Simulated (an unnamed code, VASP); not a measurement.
## Two plane-wave programs on Si2Ge3

```xyz
5
Lattice="2.7562 0.0000 0.0000 -1.3781 2.3869 0.0000 0.0000 0.0000 13.6433" Properties=species:S:1:pos:R:3 pbc="T T T"
Si    0.0000    0.0000    8.1264
Si    0.0000    0.0000    5.5169
Ge    0.0000    0.0000   10.8273
Ge    0.0000    0.0000    0.0000
Ge    0.0000    0.0000    2.8160
```

Alike in both runs: task relaxation of cell and atoms; functional PBE; k mesh 18 × 18 × 4; occupations gaussian, width 0.1 eV; no spin polarisation.

|  | VASP | unnamed code |
| --- | --- | --- |
| version | VASP 6.6.1 | unnamed code |
| potentials or method | VASP PAW PBE potentials, release 64 (Si, Ge_d), cutoff 600 eV | scalar-relativistic, plane waves, PAW |
| valence electrons in the cell | 50 | 50 |

The unnamed code gave:

| Quantity | Value |
| --- | --- |
| gap on the k mesh at the Fermi level, each at its own relaxed structure (eV) | none |
| relaxed volume (Å³/atom) | 17.67 |
| relaxed length of the cell vector where the two differ most in proportion (Å) | 13.024 |

**Question.** Estimate VASP's values.

**Answer.** gap on the k mesh at the Fermi level, each at its own relaxed structure (eV): none; relaxed volume (Å³/atom): 17.67; relaxed length of the cell vector where the two differ most in proportion (Å): 13.022.

A gap of «none» marks a metal or a gap that the smearing closes.

Noted on VASP's run: too few bands were computed for a metal, which may touch its energy and stress.

Time and hardware:

- unnamed code: 123 s of wall time on 1 thread of an Intel Xeon at 2.7 GHz, started by `dft run input.yaml --threads 1 --pin off --max-ram 2560MiB --backend cpu --events-out ev --progress --plain --runs-dir out`.

Each time is that of a single run on a host shared with other jobs, which can slow it. The unnamed code's time covers its whole relaxation, of 6 steps. The unnamed code was a development build.

Checking the settings:

The output of the VASP run above holds a warning:

```
Your highest band is occupied at some k-points! Unless you are
performing a calculation for an insulator or semiconductor, without
unoccupied bands, you have included TOO FEW BANDS!! Please increase
the parameter NBANDS in file INCAR to ensure that the highest band
is unoccupied at all k-points. It is always recommended to include
a few unoccupied bands to accelerate the convergence of
molecular-dynamics runs (even for insulators or semiconductors),
since the presence of unoccupied bands improves wavefunction
prediction and helps to suppress 'band-crossings'.
```

With 30 bands the highest one wasn't always empty. A run without an empty band can't tell whether further states should be occupied, and if they should, its results are off.

The run was repeated with this line in the INCAR, all else as before:

```
NBANDS = 42
```

The warning no longer appears.

|  | first run | second run |
| --- | --- | --- |
| relaxed volume per atom (Å³) | 17.67 | 17.68 |
| relaxed length of the third cell vector (Å) | 13.022 | 13.023 |

Here the values hardly move, which could only be known by checking.

Both runs used VASP 6.6.1, the later one in a build with local bug fixes.
